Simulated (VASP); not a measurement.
# PmO (P-6m2) in VASP: further runs

The runs below take PmO through single point, with PBE.

Everything below comes from runs of VASP 6.6.1. Logs are shortened: lines on timing, memory, paths and dates and some standing lists are left out, and cuts for length are marked.

## 1. The crystal as given

It takes space group P-6m2 (No. 187, hexagonal). The conventional cell has a = 3.156 Å, b = 3.156 Å, c = 3.080 Å, α = 90.00°, β = 90.00°, γ = 120.00°. Pm (site symmetry -6m2) is surrounded by 6 O at 2.39 Å. O (site symmetry -6m2) is surrounded by 6 Pm at 2.39 Å.

The cell comes from a database or a generator and needn't be the stable form of this composition.

## 2. Single point, PBE, collinear spin, zero start

File INCAR:

```
SYSTEM = PmO
PREC = Accurate
ENCUT = 520
EDIFF = 1E-6
ISMEAR = 0
SIGMA = 0.05
LREAL = .False.
LASPH = .True.
NELM = 150
ALGO = Normal
ISIF = 2
LWAVE = .False.
LCHARG = .False.
ISPIN = 2
MAGMOM = 0 0
LORBIT = 11
LMAXMIX = 6
GGA = PE
NBANDS = 22
```

File KPOINTS:

```
regular mesh
0
Gamma
  7 7 6
  0 0 0
```

File POSCAR:

```
PmO
1.0
    3.1559110400      0.0000000000      0.0000000000
   -1.5779555200      2.7330991300      0.0000000000
    0.0000000000      0.0000000000      3.0800128100
Pm O
1 1
Direct
    0.0000000000      0.0000000000      0.0000000000
    0.6666666667      0.3333333333      0.5000000000
```

Potentials or basis: VASP PAW PBE potentials, release 64 (Pm, O).

On the command line:

```sh
> cat potpaw_PBE.64/Pm/POTCAR potpaw_PBE.64/O/POTCAR > POTCAR
> mpirun -np 1 vasp_std > vasp.out
```

OUTCAR:

```text
SYSTEM = PmO
   PREC = Accurate
   ENCUT = 520
   EDIFF = 1E-6
   ISMEAR = 0
   LREAL = .False.
   LASPH = .True.
   NELM = 150
   ISIF = 2
   ISPIN = 2
   LORBIT = 11
   GGA = PE

 ion  position               nearest neighbor table
   1  0.000  0.000  0.000-   2 2.39   2 2.39   2 2.39   2 2.39   2 2.39   2 2.39
   2  0.667  0.333  0.500-   1 2.39   1 2.39   1 2.39   1 2.39   1 2.39   1 2.39

  LATTYP: Found a hexagonal cell.
 ALAT       =     3.1559110400
 C/A-ratio  =     0.9759504533

  Lattice vectors:

 A1 = (   3.1559110400,   0.0000000000,   0.0000000000)
 A2 = (  -1.5779555200,   2.7330991300,   0.0000000000)
 A3 = (   0.0000000000,   0.0000000000,   3.0800128100)

Analysis of symmetry for initial positions (statically):
=====================================================================
 Subroutine PRICEL returns:
 Original cell was already a primitive cell.

 Routine SETGRP: Setting up the symmetry group for a
 hexagonal supercell.

 Subroutine GETGRP returns: Found 12 space group operations
 (whereof 12 operations were pure point group operations)
 out of a pool of 24 trial point group operations.

The static configuration has the point symmetry D_3h.

Analysis of symmetry for dynamics (positions and initial velocities):
=====================================================================
 Subroutine PRICEL returns:
 Original cell was already a primitive cell.

 Routine SETGRP: Setting up the symmetry group for a
 hexagonal supercell.

 Subroutine GETGRP returns: Found 12 space group operations
 (whereof 12 operations were pure point group operations)
 out of a pool of 24 trial point group operations.

The dynamic configuration has the point symmetry D_3h.

Analysis of structural, dynamic, and magnetic symmetry:
=====================================================================
 Subroutine PRICEL returns:
 Original cell was already a primitive cell.

 Routine SETGRP: Setting up the symmetry group for a
 hexagonal supercell.

 Subroutine GETGRP returns: Found 12 space group operations
 (whereof 12 operations were pure point group operations)
 out of a pool of 24 trial point group operations.

The overall configuration has the point symmetry D_3h.

 Subroutine INISYM returns: Found 12 space group operations
 (whereof 12 operations are pure point group operations),
 and found     1 'primitive' translations

----------------------------------------------------------------------------------------

                                     Primitive cell

  volume of cell :      26.5664

  direct lattice vectors                    reciprocal lattice vectors
     3.155911040  0.000000000  0.000000000     0.316865712  0.182942505  0.000000000
    -1.577955520  2.733099130  0.000000000     0.000000000  0.365885009  0.000000000
     0.000000000  0.000000000  3.080012810     0.000000000  0.000000000  0.324673974

  length of vectors
     3.155911040  3.155911038  3.080012810     0.365885009  0.365885009  0.324673974

  position of ions in fractional coordinates (direct lattice)
     0.000000000  0.000000000  0.000000000
     0.666666667  0.333333333  0.500000000

  ion indices of the primitive-cell ions
   primitive index   ion index
                 1           1
                 2           2

----------------------------------------------------------------------------------------

 KPOINTS: regular mesh

Automatic generation of k-mesh.
 Grid dimensions read from file:
 generate k-points for:    7    7    6

 Generating k-lattice:

  Cartesian coordinates                     Fractional coordinates (reciprocal lattice)
     0.045266530  0.026134644  0.000000000     0.142857143  0.000000000  0.000000000
     0.000000000  0.052269287  0.000000000     0.000000000  0.142857143  0.000000000
     0.000000000  0.000000000  0.054112329     0.000000000  0.000000000  0.166666667

  Length of vectors
     0.052269287  0.052269287  0.054112329

  Shift w.r.t. Gamma in fractional coordinates (k-lattice)
     0.000000000  0.000000000  0.000000000

 Subroutine IBZKPT returns following result:
 ===========================================

 Found     32 irreducible k-points:

 Following reciprocal coordinates:
            Coordinates               Weight
  0.000000  0.000000  0.000000      1.000000
  0.142857 -0.000000  0.000000      6.000000
  0.285714 -0.000000  0.000000      6.000000
  0.428571 -0.000000  0.000000      6.000000
  0.142857  0.142857  0.000000      6.000000
  0.285714  0.142857  0.000000     12.000000
[... 16 lines left out ...]
  0.428571  0.142857  0.333333     12.000000
  0.285714  0.285714  0.333333     12.000000
 [... further k-points ...]
   k-points           NKPTS =     32   k-points in BZ     NKDIM =     32   number of bands    NBANDS=     22
   number of dos      NEDOS =    301   number of ions     NIONS =      2
   total plane-waves  NPLWV =  13824
   dimension x,y,z NGX =    24 NGY =   24 NGZ =   24
   dimension x,y,z NGXF=    48 NGYF=   48 NGZF=   48
   ions per type =               1   1
   NGX,Y,Z   is equivalent  to a cutoff of  12.64, 12.64, 12.95 a.u.
   NGXF,Y,Z  is equivalent  to a cutoff of  25.29, 25.29, 25.91 a.u.
 SYSTEM =  PmO
   PREC   = accura    normal or accurate (medium, high low for compatibility)
   ISTART =      0    job   : 0-new  1-cont  2-samecut
   ICHARG =      2    charge: 1-file 2-atom 10-const
   ISPIN  =      2    spin polarized calculation?
   LNONCOLLINEAR =      F non collinear calculations
   LSORBIT =      F    spin-orbit coupling
   LASPH  =      T    aspherical Exc in radial PAW
   ENCUT  =  520.0 eV  38.22 Ry    6.18 a.u.   5.87  5.87  5.73*2*pi/ulx,y,z
   NELM   =    150;   NELMIN=  2; NELMDL= -5     # of ELM steps
   EDIFF  = 0.1E-05   stopping-criterion for ELM
   LREAL  =      F    real-space projection
   EDIFFG = 0.1E-04   stopping-criterion for IOM
   NSW    =      0    number of steps for IOM
   IBRION =     -1    ionic relax: 0-MD 1-quasi-New 2-CG
   NFREE  =      0    steps in history (QN), initial steepest desc. (CG)
   ISIF   =      2    stress and relaxation
   ISYM   =      2    0-nonsym 1-usesym 2-fastsym
   POTIM  = 0.5000    time-step for ionic-motion
   TEBEG  =    0.0;   TEEND  =   0.0 temperature during run
   PSTRESS=    0.0 pullay stress
   NELECT =      21.0000    total number of electrons
   NUPDOWN=      -1.0000    fix difference up-down
   EMIN   =  10.00;   EMAX   =-10.00  energy-range for DOS
   EFERMI =   0.00;   METHOD = LEGACY
   ISMEAR =     0;   SIGMA  =   0.05  broadening in eV -4-tet -1-fermi 0-gaus
   EFERMI_NEDOS =   21; number of points for ismear=-14 and -15
   IALGO  =     38    algorithm
   IMIX   =      4    mixing-type and parameters
     AMIX     =   0.40;   BMIX     =  1.00
     AMIX_MAG =   1.60;   BMIX_MAG =  1.00
  volume/ion in A,a.u.               =      13.28        89.64
  Fermi-wavevector in a.u.,A,eV,Ry     =   1.513690  2.860460 31.174464  2.291258
  Thomas-Fermi vector in A             =   2.623448
   LORBIT       =     11    0 simple, 1 ext, 2 COOP (PROOUT), +10 PAW based schemes
   GGA     = PE    functional components
   LHFCALC =     F    Hartree Fock is set to
   AEXX    =    0.0000 exact exchange contribution
   IVDW    =     0    specifies the selected vdW correction
   LEPSILON=     F    determine dielectric tensor
   LRPA    =     F    only Hartree local field effects (RPA)
 spin polarized calculation
 Gauss-broadening in eV      SIGMA  =   0.05
  energy-cutoff  :      520.00
  volume of cell :       26.57
 maximum number of plane-waves:       725
 NGX is ok and might be reduce to    24
   NGX = 11   NGY = 11   NGZ = 11

 number of electron      20.9999999 magnetization       0.0403577

 number of electron      21.0000001 magnetization      -0.2366025

 Free energy of the ion-electron system (eV)
  ---------------------------------------------------
  entropy T*S    EENTRO =        -0.02624173
  ext. energy  EPLUGINS =         0.00000000
  ---------------------------------------------------
  free energy    TOTEN  =       -14.79650819 eV

  energy without entropy =      -14.77026646  energy(sigma->0) =      -14.78338733

 E-fermi :  10.3483     XC(G=0): -12.4790

 val. band max:       10.3471370689   @ k =   0.4286   0.1429   0.1667
 cond. band min:      10.3525716920   @ k =   0.4286   0.1429   0.5000
 fundamental gap:      0.0054346230
 Fermi energy:        10.3482593617

 spin component 1

 k-point     1 :       0.0000    0.0000    0.0000
  band No.  band energies     occupation
      1     -28.2550      1.00000
      2      -9.3605      1.00000
      3      -8.0275      1.00000
      4      -7.3931      1.00000
      5      -7.3931      1.00000
      6       5.4047      1.00000
[... 14 lines left out ...]
     21      18.3806      0.00000
     22      23.9279      0.00000
[... 552 lines left out ...]
  band No.  band energies     occupation
      1     -27.5408      1.00000
      2     -10.7522      1.00000
      3      -9.2223      1.00000
      4      -8.8979      1.00000
      5      -7.6471      1.00000
      6       3.6000      1.00000
[... 14 lines left out ...]
     21      23.7999      0.00000
     22      24.3034      0.00000

 [... further k-points ...]

 spin component 2

 k-point     1 :       0.0000    0.0000    0.0000
  band No.  band energies     occupation
      1     -28.3497      1.00000
      2      -9.3699      1.00000
      3      -7.7898      1.00000
      4      -7.6164      1.00000
      5      -7.6164      1.00000
      6       5.3887      1.00000
[... 14 lines left out ...]
     21      18.5172      0.00000
     22      23.7073      0.00000
[... 552 lines left out ...]
  band No.  band energies     occupation
      1     -27.6407      1.00000
      2     -10.8260      1.00000
      3      -9.1770      1.00000
      4      -8.9755      1.00000
      5      -7.7287      1.00000
      6       3.6115      1.00000
[... 14 lines left out ...]
     21      23.8091      0.00000
     22      24.2884      0.00000

 [... further k-points ...]
[... 5 lines left out ...]
  --------------------------------------------------------------------------------------
  -------------------------------------------------------------------------------------
  Total        3.3463230      3.3463230      2.6390657      0.0000000     -0.0000000      0.0000000
  in kB      201.8114387    201.8114383    159.1578746      0.0000000     -0.0000000      0.0000000
  external PRESSURE =     187.5935839 kB  Pullay stress =       0.0000000 kB

 VOLUME and BASIS-vectors are now :
 -----------------------------------------------------------------------------
  energy-cutoff  :      520.00
  volume of cell :       26.57
      direct lattice vectors                 reciprocal lattice vectors
     3.155911040  0.000000000  0.000000000     0.316865712  0.182942505  0.000000000
    -1.577955520  2.733099130  0.000000000     0.000000000  0.365885009  0.000000000
     0.000000000  0.000000000  3.080012810     0.000000000  0.000000000  0.324673974

 POSITION                                       TOTAL-FORCE (eV/Angst)
 -----------------------------------------------------------------------------------
      0.00000      0.00000      0.00000        -0.000000      0.000000      0.000000
      1.57796      0.91103      1.54001         0.000000      0.000000      0.000000
 -----------------------------------------------------------------------------------
    total drift:                               -0.000000      0.000000      0.000000

  FREE ENERGIE OF THE ION-ELECTRON SYSTEM (eV)
  ---------------------------------------------------
  free  energy   TOTEN  =       -14.7965081923 eV

  energy  without entropy=      -14.7702664589  energy(sigma->0) =      -14.78338733

 total charge

# of ion       s       p       d       f       tot
--------------------------------------------------
    1        2.005   5.593   0.728   4.283  12.609
    2        1.569   3.467   0.000   0.000   5.036
--------------------------------------------------
tot          3.574   9.060   0.728   4.283  17.644

 magnetization (x)

# of ion       s       p       d       f       tot
--------------------------------------------------
    1        0.000  -0.000   0.011  -0.249  -0.238
    2        0.000  -0.003   0.000   0.000  -0.002
--------------------------------------------------
tot          0.001  -0.003   0.011  -0.249  -0.241
```

It took 69 s on 1 thread of Intel Xeon 6975P-C (Granite Rapids), shared host; peak memory 0.18 GiB.

What came out:

- Free energy: -14.7965 eV
- Pressure: 18.8 GPa
- Band gap on the k mesh: none (metal or under the smearing width)
- Net moment: -0.24 μB per cell
- Site moments: Pm -0.24; O -0.00 μB
- Valence electrons inside the program's atomic spheres: Pm 12.61; O 5.04

Levels at points of the mesh, in eV from the Fermi level:
Spin up:
```csv
k point,band 6,band 7,band 8,band 9,band 10,band 11,band 12,band 13,band 14,band 15
"(0.00, 0.00, 0.00)",-4.94,-4.94,-4.00,-1.59,-0.18,-0.08,-0.08,0.14,0.14,0.54
"(0.00, 0.00, 0.50)",-6.78,-5.04,-5.04,-0.30,0.08,0.24,0.24,0.42,0.42,0.69
```
Spin down:
| k point | band 8 | band 9 | band 10 | band 11 | band 12 | band 13 |
| --- | --- | --- | --- | --- | --- | --- |
| (0.00, 0.00, 0.00) | -3.98 | -1.60 | -1.30 | 0.07 | 0.07 | 0.12 |
| (0.00, 0.00, 0.50) | -5.02 | -1.09 | -0.20 | 0.39 | 0.39 | 0.40 |

Caveat: the magnetic or orbital state may not be the lowest; so large a pressure means that the cell lies far from this level's equilibrium, or that cutoff or potentials fall short; spin-orbit coupling is left out, which moves the levels of the heavy elements; without U or exact exchange the f levels are misplaced, which can close gaps and shift moments and volumes. With open d or f shells a metallic result of PBE can be an artefact of self-interaction; +U or a hybrid may open a gap.

## 3. Single point, PBE, collinear spin, random start

File INCAR:

```
PREC = Accurate
ENCUT = 520
EDIFF = 1E-7
ISMEAR = 0
SIGMA = 0.05
LREAL = F
LASPH = T
NELM = 100
ALGO = Normal
ISIF = 2
LWAVE = F
LCHARG = T
ISPIN = 2
MAGMOM = -0.36 0
LORBIT = 11
LMAXMIX = 6
GGA = PE
LELF = T
LVHAR = T
```

File KPOINTS:

```
Automatic mesh
0
Gamma
  7 7 6
```

POSCAR is that of step 2.

Potentials or basis: VASP PAW PBE potentials, release 64 (Pm, O).

On the command line:

```sh
> cat potpaw_PBE.64/Pm/POTCAR potpaw_PBE.64/O/POTCAR > POTCAR
> mpirun -np 1 vasp_std > vasp.out
```

Wall time 23 s (1 thread of Intel Xeon 6975P-C (Granite Rapids), shared host); peak memory 0.17 GiB.

It converged, with:

```
Free energy                                           : -17.4595 eV
Pressure                                              : 30.5 GPa
Net moment                                            : -4.91 μB per cell
Site moments                                          : Pm -4.54; O +0.07 μB
Valence electrons inside the program's atomic spheres : Pm 12.68; O 5.05
```

Stress tensor (GPa, compression positive):
```
32.71  0.00  0.00
 0.00 32.71  0.00
 0.00  0.00 26.18
```

Levels at points of the mesh, in eV from the Fermi level:
Spin up:
```
           k point  band 5  band 6  band 7  band 8  band 9  band 10  band 11  band 12
(0.00, 0.00, 0.00)  -16.56   -4.76   -4.76   -3.73   -0.72     1.22     2.70     2.70
(0.00, 0.00, 0.50)  -15.06   -6.48   -4.85   -4.85    1.71     2.68     3.19     3.19
```
Spin down:
```
           k point  band 11  band 12  band 13  band 14
(0.00, 0.00, 0.00)    -0.28    -0.28    -0.08     0.06
(0.00, 0.00, 0.50)    -0.07     0.06     0.06     0.35
```

Caveat: the magnetic or orbital state may not be the lowest; the pressure on the cell as given is tens of GPa; the bands computed are all filled at some k points, so no gap is given; spin-orbit coupling is left out, which moves the levels of the heavy elements; without U or exact exchange the f levels are misplaced, which can close gaps and shift moments and volumes. The state reached can hang on the start; a lower one may exist.

[end of part 1 of 2]

The «fundamental gap» in VASP's log is the distance between the sampled levels on either side of the Fermi energy, which even a metal has on a finite mesh.

A second look at the settings:

The output of one of the VASP runs behind these results (PmO, PBE, 7×7×6 mesh) holds a warning:

```
Your highest band is occupied at some k-points! Unless you are
performing a calculation for an insulator or semiconductor, without
unoccupied bands, you have included TOO FEW BANDS!! Please increase
the parameter NBANDS in file INCAR to ensure that the highest band
is unoccupied at all k-points. It is always recommended to include
a few unoccupied bands to accelerate the convergence of
molecular-dynamics runs (even for insulators or semiconductors),
since the presence of unoccupied bands improves wavefunction
prediction and helps to suppress 'band-crossings'.
```

With 14 bands the highest one wasn't always empty. A run without an empty band can't tell whether further states should be occupied, and if they should, its results are off.

The run was repeated with this line in the INCAR, and nothing else changed:

```
NBANDS = 20
```

The warning no longer appears.

|  | first run | second run |
| --- | --- | --- |
| energy per atom, σ → 0 (eV) | -8.7282 | -8.7159 |
| pressure (GPa) | 30.54 | 30.10 |
| size of the cell's net moment (μB) | 4.91 | 4.91 |

With the change the energy per atom rises by 0.0123 eV and the pressure falls by 0.44 GPa. The second run ends at a higher free energy than the first, so it may have settled in another state. The other settings and the input cell are as before, and weren't tested.

Both runs used VASP 6.6.1, the later one in a build with local bug fixes that don't change this comparison. The second took 45 s on one core of an Intel Xeon Platinum 8259CL, on a shared host.
